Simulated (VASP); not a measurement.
# Pt (P6_3/mmc) in VASP: notebook, part 2 of 2

VASP 6.6.1. Earlier steps stand in the parts before.

## 3. Single point, PBEsol

This run uses another cell than the first one, of 15.08 Å³/atom.

Input file INCAR:

```
SYSTEM = Pt
PREC = Accurate ; ENCUT = 520
EDIFF = 1E-6 ; ISMEAR = 0
SIGMA = 0.1 ; LREAL = .False.
LASPH = .True. ; NELM = 60
ALGO = Normal ; ISIF = 2
LWAVE = .False. ; LCHARG = .False.
GGA = PS ; NBANDS = 28
```

Input file KPOINTS:

```
regular mesh
0
Gamma
  9 9 2
  0 0 0
```

Input file POSCAR:

```
Pt
1.0
    2.7523282180      0.0000000000      0.0000000000
   -1.3761641090      2.3835861563      0.0000000000
    0.0000000000      0.0000000000      9.1919490243
Pt
4
Direct
    0.0000000000      0.0000000000      0.0000000000
    0.0000000000      0.0000000000      0.5000000000
    0.3333333333      0.6666666667      0.7500000000
    0.6666666667      0.3333333333      0.2500000000
```

Potentials or basis: VASP PAW PBE potentials, release 64 (Pt).

Started as:

```bash
$ cat potpaw_PBE.64/Pt/POTCAR > POTCAR
$ mpirun -np 1 vasp_std > vasp.out
```

OUTCAR:

```text
SYSTEM = Pt
   PREC = Accurate
   ENCUT = 520
   EDIFF = 1E-6
   ISMEAR = 0
   LREAL = .False.
   LASPH = .True.
   NELM = 60
   ISIF = 2
   GGA = PS

 ion  position               nearest neighbor table
   1  0.000  0.000  0.000-   3 2.79   4 2.79   3 2.79   4 2.79   4 2.79   3 2.79
   2  0.000  0.000  0.500-   3 2.79   4 2.79   3 2.79   4 2.79   4 2.79   3 2.79
   3  0.333  0.667  0.750-   1 2.79   2 2.79   1 2.79   2 2.79   1 2.79   2 2.79
   4  0.667  0.333  0.250-   1 2.79   2 2.79   1 2.79   2 2.79   1 2.79   2 2.79

  LATTYP: Found a hexagonal cell.
 ALAT       =     2.7523282180
 C/A-ratio  =     3.3396994458

  Lattice vectors:

 A1 = (   2.7523282180,   0.0000000000,   0.0000000000)
 A2 = (  -1.3761641090,   2.3835861563,   0.0000000000)
 A3 = (   0.0000000000,   0.0000000000,   9.1919490243)

Analysis of symmetry for initial positions (statically):
=====================================================================
 Subroutine PRICEL returns:
 Original cell was already a primitive cell.

 Routine SETGRP: Setting up the symmetry group for a
 hexagonal supercell.

 Subroutine GETGRP returns: Found 24 space group operations
 (whereof 12 operations were pure point group operations)
 out of a pool of 24 trial point group operations.

The static configuration has the point symmetry D_3d.
 The point group associated with its full space group is D_6h.

Analysis of symmetry for dynamics (positions and initial velocities):
=====================================================================
 Subroutine PRICEL returns:
 Original cell was already a primitive cell.

 Routine SETGRP: Setting up the symmetry group for a
 hexagonal supercell.

 Subroutine GETGRP returns: Found 24 space group operations
[... 121 lines left out ...]
   EFERMI =   0.00;   METHOD = LEGACY
   ISMEAR =     0;   SIGMA  =   0.10  broadening in eV -4-tet -1-fermi 0-gaus
   EFERMI_NEDOS =   21; number of points for ismear=-14 and -15
   IALGO  =     38    algorithm
   IMIX   =      4    mixing-type and parameters
     AMIX     =   0.40;   BMIX     =  1.00
     AMIX_MAG =   1.60;   BMIX_MAG =  1.00
  volume/ion in A,a.u.               =      15.08       101.74
  Fermi-wavevector in a.u.,A,eV,Ry     =   1.427738  2.698034 27.734613  2.038437
  Thomas-Fermi vector in A             =   2.547875
   LORBIT       =      0    0 simple, 1 ext, 2 COOP (PROOUT), +10 PAW based schemes
   GGA     = PS    functional components
   LHFCALC =     F    Hartree Fock is set to
   AEXX    =    0.0000 exact exchange contribution
   IVDW    =     0    specifies the selected vdW correction
   LEPSILON=     F    determine dielectric tensor
   LRPA    =     F    only Hartree local field effects (RPA)
 non-spin polarized calculation
 Gauss-broadening in eV      SIGMA  =   0.10
  energy-cutoff  :      520.00
  volume of cell :       60.30
 maximum number of plane-waves:      1644
   NGX = 11   NGY = 11   NGZ = 35

 number of electron      40.0000006 magnetization

 Free energy of the ion-electron system (eV)
  ---------------------------------------------------
  ext. energy  EPLUGINS =         0.00000000
  ---------------------------------------------------
  free energy    TOTEN  =       -27.75635990 eV

  energy without entropy =      -27.71100708  energy(sigma->0) =      -27.73368349

 E-fermi :  11.1585     XC(G=0): -13.6288

 val. band max:       11.1482736346   @ k =   0.2222   0.0000   0.0000
 cond. band min:      11.1708043145   @ k =   0.2222   0.1111   0.0000
 fundamental gap:      0.0225306799
 Fermi energy:        11.1585192942

 k-point     1 :       0.0000    0.0000    0.0000
  band No.  band energies     occupation
      1       0.8023      2.00000
      2       2.7652      2.00000
      3       2.7658      2.00000
      4       3.6582      2.00000
      5       6.8556      2.00000
      6       6.9120      2.00000
[... 733 lines left out ...]
     27      20.5782      0.00000
     28      20.5782      0.00000

------------------------ aborting loop because EDIFF is reached ----------------------------------------

  FORCE on cell =-STRESS in cart. coord.  units (eV):
  Direction    XX          YY          ZZ          XY          YZ          ZX
  --------------------------------------------------------------------------------------
  -------------------------------------------------------------------------------------
  Total       -0.1432494     -0.1432494     -0.1797174     -0.0000000     -0.0000000      0.0000000
  in kB       -3.8059652     -3.8059652     -4.7748760     -0.0000000     -0.0000000      0.0000000
  external PRESSURE =      -4.1289355 kB  Pullay stress =       0.0000000 kB

 VOLUME and BASIS-vectors are now :
 -----------------------------------------------------------------------------
  energy-cutoff  :      520.00
  volume of cell :       60.30
      direct lattice vectors                 reciprocal lattice vectors
     2.752328218  0.000000000  0.000000000     0.363328761  0.209767958  0.000000000
    -1.376164109  2.383586156  0.000000000     0.000000000  0.419535915  0.000000000
     0.000000000  0.000000000  9.191949024     0.000000000  0.000000000  0.108790856

 POSITION                                       TOTAL-FORCE (eV/Angst)
 -----------------------------------------------------------------------------------
      0.00000      0.00000      0.00000        -0.000000      0.000000      0.000000
      0.00000      0.00000      4.59597        -0.000000      0.000000      0.000000
     -0.00000      1.58906      6.89396         0.000000     -0.000000      0.000000
      1.37616      0.79453      2.29799        -0.000000      0.000000     -0.000000
 -----------------------------------------------------------------------------------
    total drift:                                0.000000     -0.000000      0.000000

  FREE ENERGIE OF THE ION-ELECTRON SYSTEM (eV)
  ---------------------------------------------------
  free  energy   TOTEN  =       -27.7563598960 eV

  energy  without entropy=      -27.7110070752  energy(sigma->0) =      -27.73368349
```

OSZICAR:

```text
N       E                     dE             d eps       ncg     rms          rms(c)
DAV:   1     0.246853672396E+03    0.24685E+03   -0.20542E+04  1344   0.138E+03
DAV:   2    -0.220914978424E+02   -0.26895E+03   -0.25783E+03  1496   0.311E+02
DAV:   3    -0.295046521999E+02   -0.74132E+01   -0.72389E+01  1536   0.496E+01
DAV:   4    -0.295659552889E+02   -0.61303E-01   -0.61229E-01  1488   0.456E+00
DAV:   5    -0.295665559657E+02   -0.60068E-03   -0.60065E-03  1480   0.494E-01    0.268E+01
DAV:   6    -0.279474107411E+02    0.16191E+01   -0.30703E+00  1440   0.121E+01    0.137E+01
DAV:   7    -0.278072586694E+02    0.14015E+00   -0.84423E-01  1500   0.612E+00    0.432E+00
DAV:   8    -0.278766460081E+02   -0.69387E-01   -0.13551E+00  1408   0.705E+00    0.436E+00
DAV:   9    -0.277578627844E+02    0.11878E+00   -0.49621E-01  1396   0.465E+00    0.117E+00
DAV:  10    -0.277567070835E+02    0.11557E-02   -0.67745E-03  1444   0.543E-01    0.437E-01
DAV:  11    -0.277564747953E+02    0.23229E-03   -0.31646E-04  1444   0.114E-01    0.274E-01
DAV:  12    -0.277563611479E+02    0.11365E-03   -0.23030E-04  1444   0.102E-01    0.237E-02
DAV:  13    -0.277563589681E+02    0.21799E-05   -0.84813E-06  1404   0.208E-02    0.131E-02
DAV:  14    -0.277563600411E+02   -0.10731E-05   -0.25792E-06   940   0.106E-02    0.329E-03
DAV:  15    -0.277563598960E+02    0.14513E-06   -0.13542E-07   720   0.264E-03
   1 F= -.27756360E+02 E0= -.27733683E+02  d E =-.453528E-01
```

stdout:

```text
POSCAR found type information on POSCAR Pt
 POSCAR found :  1 types and       4 ions
 scaLAPACK will be used
 -----------------------------------------------------------------------------
|                                                                             |
|                                                                             |
|     You enforced a specific xc type in the INCAR file but a different [...] |
|     I HOPE YOU KNOW WHAT YOU ARE DOING!                                     |
|                                                                             |
 -----------------------------------------------------------------------------

 LDA part: xc-table for (Slater+PW92), standard interpolation
 POSCAR, INCAR and KPOINTS ok, starting setup
 FFT: planning ... GRIDC
 FFT: planning ... GRID_SOFT
 FFT: planning ... GRID
 WAVECAR not read
 entering main loop
```

Run time: 45 s. Hardware: 1 thread of Intel Xeon Platinum 8488C (Sapphire Rapids), shared host; peak memory 0.18 GiB.

What came out:

```yaml
Free_energy: -27.7564 eV
Pressure: -0.4 GPa
Band_gap_on_the_k_mesh: zero (bands 20 and 21 overlap by 1.29 eV)
```

Caveat: the PAW data sets were made with another functional, which shifts forces and pressure a little; spin-orbit coupling is left out, which moves the levels of the heavy elements.

## 4. Single point, PBEsol

This run uses another cell than the first one, of 16.92 Å³/atom.

Input file INCAR:

```
SYSTEM = Pt
PREC = Accurate ; ENCUT = 520
EDIFF = 1E-7 ; ISMEAR = 0
SIGMA = 0.1 ; LREAL = .FALSE.
LASPH = .TRUE. ; NELM = 60
ALGO = Normal ; ISIF = 2
LWAVE = .FALSE. ; LCHARG = .FALSE.
GGA = PS ; NBANDS = 28
```

Input file KPOINTS:

```
regular mesh
0
G
  9 9 2
  0 0 0
```

Input file POSCAR:

```
Pt
1.0
    2.8937719050      0.0000000000      0.0000000000
   -1.4468859525      2.5060799825      0.0000000000
    0.0000000000      0.0000000000      9.3329855456
Pt
4
Direct
    0.0000000000      0.0000000000      0.0000000000
    0.0000000000      0.0000000000      0.5000000000
    0.3333333333      0.6666666667      0.7500000000
    0.6666666667      0.3333333333      0.2500000000
```

Started as:

```bash
$ cat potpaw_PBE.64/Pt/POTCAR > POTCAR
$ mpirun -np 1 vasp_std > vasp.out
```

Wall time 48 s (1 thread of Intel Xeon Platinum 8488C (Sapphire Rapids), shared host); peak memory 0.2 GiB.

It converged, with:

- Free energy: -27.0963 eV
- Pressure: -24.3 GPa
- Band gap on the k mesh: zero (bands 20 and 21 overlap by 1.05 eV)

Stress tensor (GPa, compression positive):
```
-25.47   0.00   0.00
  0.00 -25.47   0.00
  0.00   0.00 -22.08
```

Levels at points of the mesh, in eV from the Fermi level:
```
           k point  band 16  band 17  band 18  band 19  band 20  band 21  band 22  band 23  band 24  band 25
(0.00, 0.00, 0.00)    -1.77    -1.77    -1.27    -1.27    -0.78    -0.78    -0.09    -0.09    -0.02     5.08
(0.00, 0.00, 0.50)    -1.99    -1.50    -1.50    -1.50    -1.50    -0.41    -0.41    -0.41    -0.41     8.10
```

Caveat: the cell stands under tension; the PAW data sets were made with another functional, which shifts forces and pressure a little; spin-orbit coupling is left out, which moves the levels of the heavy elements.

## 5. Relaxation of cell and atoms, PBEsol

This run uses another cell than the first one, of 16.92 Å³/atom.

Input file INCAR:

```
SYSTEM = Pt
PREC = Accurate ; ENCUT = 600
EDIFF = 1E-7 ; ISMEAR = 0
SIGMA = 0.1 ; LREAL = .FALSE.
LASPH = .TRUE. ; NELM = 100
ALGO = Normal ; ISIF = 3
LWAVE = .FALSE. ; LCHARG = .FALSE.
GGA = PS ; IBRION = 2
NSW = 90 ; EDIFFG = -0.04
```

Input file KPOINTS:

```
regular mesh
0
G
  6 6 2
  0 0 0
```

POSCAR is that of step 4.

Started as:

```bash
$ cat potpaw_PBE.64/Pt/POTCAR > POTCAR
$ mpirun -np 1 vasp_std > vasp.out
```

It took 4 min on 1 thread of Intel Xeon Platinum 8488C (Sapphire Rapids), shared host; peak memory 0.22 GiB.

It converged, with:

| Property | Result |
| --- | --- |
| Free energy | -27.9581 eV |
| Relaxed volume | 15.01 Å³/atom |
| Relaxed cell | a = 2.740 Å, b = 2.740 Å, c = 9.236 Å, α = 90.00°, β = 90.00°, γ = 120.00° |
| Space group after relaxing (to 0.1 Å) | P6_3/mmc (No. 194) |
| Pressure after relaxing | 0.0 GPa |

Final structure:
```
Pt
1.0
     2.73983    0.00000    0.00000
    -1.36991    2.37276    0.00000
     0.00000    0.00000    9.23609
Pt
4
Direct
  0.00000 0.00000 0.00000
  0.00000 0.00000 0.50000
  0.33333 0.66667 0.75000
  0.66667 0.33333 0.25000
```

Levels at points of the mesh, in eV from the Fermi level:
| k point | band 19 | band 20 | band 21 | band 22 | band 23 | band 24 |
| --- | --- | --- | --- | --- | --- | --- |
| (0.00, 0.00, 0.00) | -1.38 | -0.97 | -0.97 | -0.89 | -0.18 | -0.18 |
| (0.50, 0.00, 0.00) | 0.30 | 0.32 | 0.40 | 0.85 | 3.08 | 3.38 |
| (0.00, 0.00, 0.50) | -1.73 | -1.73 | -0.51 | -0.51 | -0.51 | -0.51 |
| (0.50, 0.00, 0.50) | 0.37 | 0.37 | 1.90 | 1.90 | 2.92 | 2.92 |

Caveat: the k points lie up to 0.44 Å⁻¹ apart in the final cell; the highest band isn't always empty, so the run may have too few bands; the PAW data sets were made with another functional, which shifts forces and pressure a little; spin-orbit coupling is left out, which moves the levels of the heavy elements.

## 6. Relaxation of cell and atoms, PBEsol

Input file INCAR:

```
SYSTEM = Pt
PREC     = Accurate       ! precision mode
ENCUT    = 600            ! plane-wave cutoff, eV
EDIFF    = 1E-7           ! SCF threshold, eV
ISMEAR   = 0              ! smearing method
SIGMA    = 0.1            ! smearing width, eV
LREAL    = .False.        ! projectors in reciprocal space
LASPH    = .True.         ! aspherical terms in the spheres
NELM     = 80             ! most SCF steps
ALGO     = Normal         ! electronic algorithm
ISIF     = 3              ! what is computed and relaxed
LWAVE    = .False.        ! write WAVECAR
LCHARG   = .False.        ! write CHGCAR
GGA      = PS             ! functional
IBRION   = 2              ! ionic algorithm
NSW      = 90             ! ionic steps
EDIFFG   = -0.04          ! ionic threshold
```

Input file KPOINTS:

```
Automatic mesh
0
Gamma
  9 9 2
  0 0 0
```

Input file POSCAR:

```
Pt
1.0
    2.7395053003      0.0000000000      0.0000000000
   -1.3697526502      2.3724811839      0.0000000000
    0.0000000000      0.0000000000      9.2463984083
Pt
4
Direct
    0.0000000000      0.0000000000      0.0000000000
    0.0000000000      0.0000000000      0.5000000000
    0.3333333333      0.6666666667      0.7500000000
    0.6666666667      0.3333333333      0.2500000000
```

Potentials or basis: VASP PAW PBE potentials, release 64 (Pt).

Started as:

```bash
$ cat potpaw_PBE.64/Pt/POTCAR > POTCAR
$ mpirun -np 1 vasp_std > vasp.out
```

Run time: 1.8 min. Hardware: 1 thread of Intel Xeon Platinum 8488C (Sapphire Rapids), shared host; peak memory 0.21 GiB.

It converged, with:

| Quantity | Value |
| --- | --- |
| Free energy | -27.7563 eV |
| Relaxed volume | 15.07 Å³/atom |
| Relaxed cell | a = 2.750 Å, b = 2.750 Å, c = 9.204 Å, α = 90.00°, β = 90.00°, γ = 120.00° |
| Space group after relaxing (to 0.1 Å) | P6_3/mmc (No. 194) |
| Energy gained by relaxing | 0.5 meV/atom |
| Ionic steps | 4 |
| Pressure after relaxing | -0.1 GPa |

Stress tensor (GPa, compression positive):
```
 0.00  0.00  0.00
 0.00  0.00  0.00
 0.00  0.00 -0.36
```

The path:
```
step  energy change (eV)  largest force (eV/Å)  pressure (GPa)  volume (Å³)
   1              0.0000                0.0000            0.77        60.10
   2              0.0016                0.0000           -2.23        60.72
   3             -0.0009                0.0000           -0.38        60.33
   4             -0.0021                0.0000           -0.12        60.26
```

Final structure:
```
Pt
1.0
     2.74957    0.00000    0.00000
    -1.37478    2.38120    0.00000
     0.00000    0.00000    9.20440
Pt
4
Direct
  0.00000 0.00000 0.00000
  0.00000 0.00000 0.50000
  0.33333 0.66667 0.75000
  0.66667 0.33333 0.25000
```

Levels at points of the mesh, in eV from the Fermi level:
```
           k point  band 16  band 17  band 18  band 19  band 20  band 21  band 22  band 23  band 24
(0.00, 0.00, 0.00)    -2.02    -2.02    -1.41    -1.41    -0.96    -0.96    -0.81    -0.17    -0.17
(0.00, 0.00, 0.50)    -2.71    -1.74    -1.74    -1.74    -1.74    -0.51    -0.51    -0.51    -0.51
```

Caveat: the highest band isn't always empty, so the run may have too few bands; the PAW data sets were made with another functional, which shifts forces and pressure a little; spin-orbit coupling is left out, which moves the levels of the heavy elements.

## 7. Single point, PBEsol

This run uses another cell than the first one, of 15.08 Å³/atom.

Input file INCAR:

```
PREC = Accurate
ENCUT = 520
EDIFF = 1E-6
ISMEAR = 0
SIGMA = 0.1
LREAL = F
LASPH = T
NELM = 80
ALGO = Fast
ISIF = 2
LWAVE = F
LCHARG = F
GGA = PS
NBANDS = 28
```

Input file KPOINTS:

```
regular mesh
0
Gamma
  21 21 6
```

Input file POSCAR:

```
Pt
1.0
    2.7496864418      0.0000000000      0.0000000000
   -1.3748432209      2.3812983111      0.0000000000
    0.0000000000      0.0000000000      9.2094006793
Pt
4
Direct
    0.0000000000      0.0000000000      0.0000000000
    0.0000000000      0.0000000000      0.5000000000
    0.3333333333      0.6666666667      0.7500000000
    0.6666666667      0.3333333333      0.2500000000
```

Started as:

```bash
$ cat potpaw_PBE.64/Pt/POTCAR > POTCAR
$ mpirun -np 1 vasp_std > vasp.out
```

Wall time 3.2 min (1 thread of Intel Xeon Platinum 8488C (Sapphire Rapids), shared host); peak memory 0.34 GiB.

It converged, with:

* Free energy: -27.7399 eV
* Pressure: -0.4 GPa
* Band gap on the k mesh: zero (bands 20 and 21 overlap by 1.34 eV)

Stress tensor (GPa, compression positive):
```
-0.35  0.00  0.00
 0.00 -0.35  0.00
 0.00  0.00 -0.44
```

Levels at points of the mesh, in eV from the Fermi level:
```csv
k point,band 17,band 18,band 19,band 20,band 21,band 22,band 23,band 24
"(0.00, 0.00, 0.00)",-1.97,-1.36,-1.36,-0.91,-0.91,-0.76,-0.12,-0.12
"(0.00, 0.00, 0.50)",-1.69,-1.69,-1.69,-1.69,-0.46,-0.46,-0.46,-0.46
```

Caveat: the PAW data sets were made with another functional, which shifts forces and pressure a little; spin-orbit coupling is left out, which moves the levels of the heavy elements.

## 8. Summary

```csv
task,cell,k mesh,cutoff (eV),gap on the mesh (eV),pressure (GPa),relaxed volume (Å³/atom)
single point,"a = 2.740, b = 2.740, c = 9.246 Å, angles 90.0, 90.0, 120.0°, 4 atoms",6 × 6 × 2,520,none,-0.3,-
single point,"a = 2.752, b = 2.752, c = 9.192 Å, angles 90.0, 90.0, 120.0°, 4 atoms",9 × 9 × 2,520,none,-0.4,-
single point,"a = 2.894, b = 2.894, c = 9.333 Å, angles 90.0, 90.0, 120.0°, 4 atoms",9 × 9 × 2,520,none,-24.3,-
relaxation of cell and atoms,"relaxed from a = 2.894, b = 2.894, c = 9.333 Å, angles 90.0, 90.0, 120.0°, 4 atoms",6 × 6 × 2,600,-,0.0,15.01
relaxation of cell and atoms,"relaxed from a = 2.740, b = 2.740, c = 9.246 Å, angles 90.0, 90.0, 120.0°, 4 atoms",9 × 9 × 2,600,-,-0.1,15.07
single point,"a = 2.750, b = 2.750, c = 9.209 Å, angles 90.0, 90.0, 120.0°, 4 atoms",21 × 21 × 6,520,none,-0.4,-
```

Alike in all rows: level PBEsol; potentials or basis VASP PAW PBE potentials, release 64 (Pt); no spin polarisation; smearing gaussian 0.1 eV.

Caveats: some runs use coarse meshes; the PAW data sets were made with another functional, which shifts forces and pressure a little; spin-orbit coupling is left out, which moves the levels of the heavy elements; the highest band isn't always empty, so the run may have too few bands (at least some runs); the cell stands under tension (at least some runs).

Total energies depend on the potentials used, so only differences within one code and one set of settings carry meaning.

The gap in the log of VASP goes by the Fermi energy; the results here count the filled bands.

Refining the calculation:

There is a warning in the output of one of the VASP runs behind these results (Pt, PBEsol, 6×6×2 mesh):

```
Your highest band is occupied at some k-points! Unless you are
performing a calculation for an insulator or semiconductor, without
unoccupied bands, you have included TOO FEW BANDS!! Please increase
the parameter NBANDS in file INCAR to ensure that the highest band
is unoccupied at all k-points. It is always recommended to include
a few unoccupied bands to accelerate the convergence of
molecular-dynamics runs (even for insulators or semiconductors),
since the presence of unoccupied bands improves wavefunction
prediction and helps to suppress 'band-crossings'.
```

With 24 bands the highest one wasn't always empty. A run without an empty band can't tell whether further states should be occupied, and if they should, its results are off.

So the calculation was run again with this line in the INCAR, all else as before:

```
NBANDS = 34
```

The warning no longer appears.

|  | first run | second run |
| --- | --- | --- |
| energy per atom, σ → 0 (eV) | -6.9863 | -6.9863 |
| relaxed volume per atom (Å³) | 15.01 | 15.01 |
| relaxed length of the first cell vector (Å) | 2.740 | 2.740 |
| relaxed length of the third cell vector (Å) | 9.236 | 9.236 |

Here the values hardly move, which could only be known by checking.

Both runs used VASP 6.6.1, the later one in a build with local bug fixes. The second took 193 s on one core of an Intel Xeon 6975P-C, on a shared host.
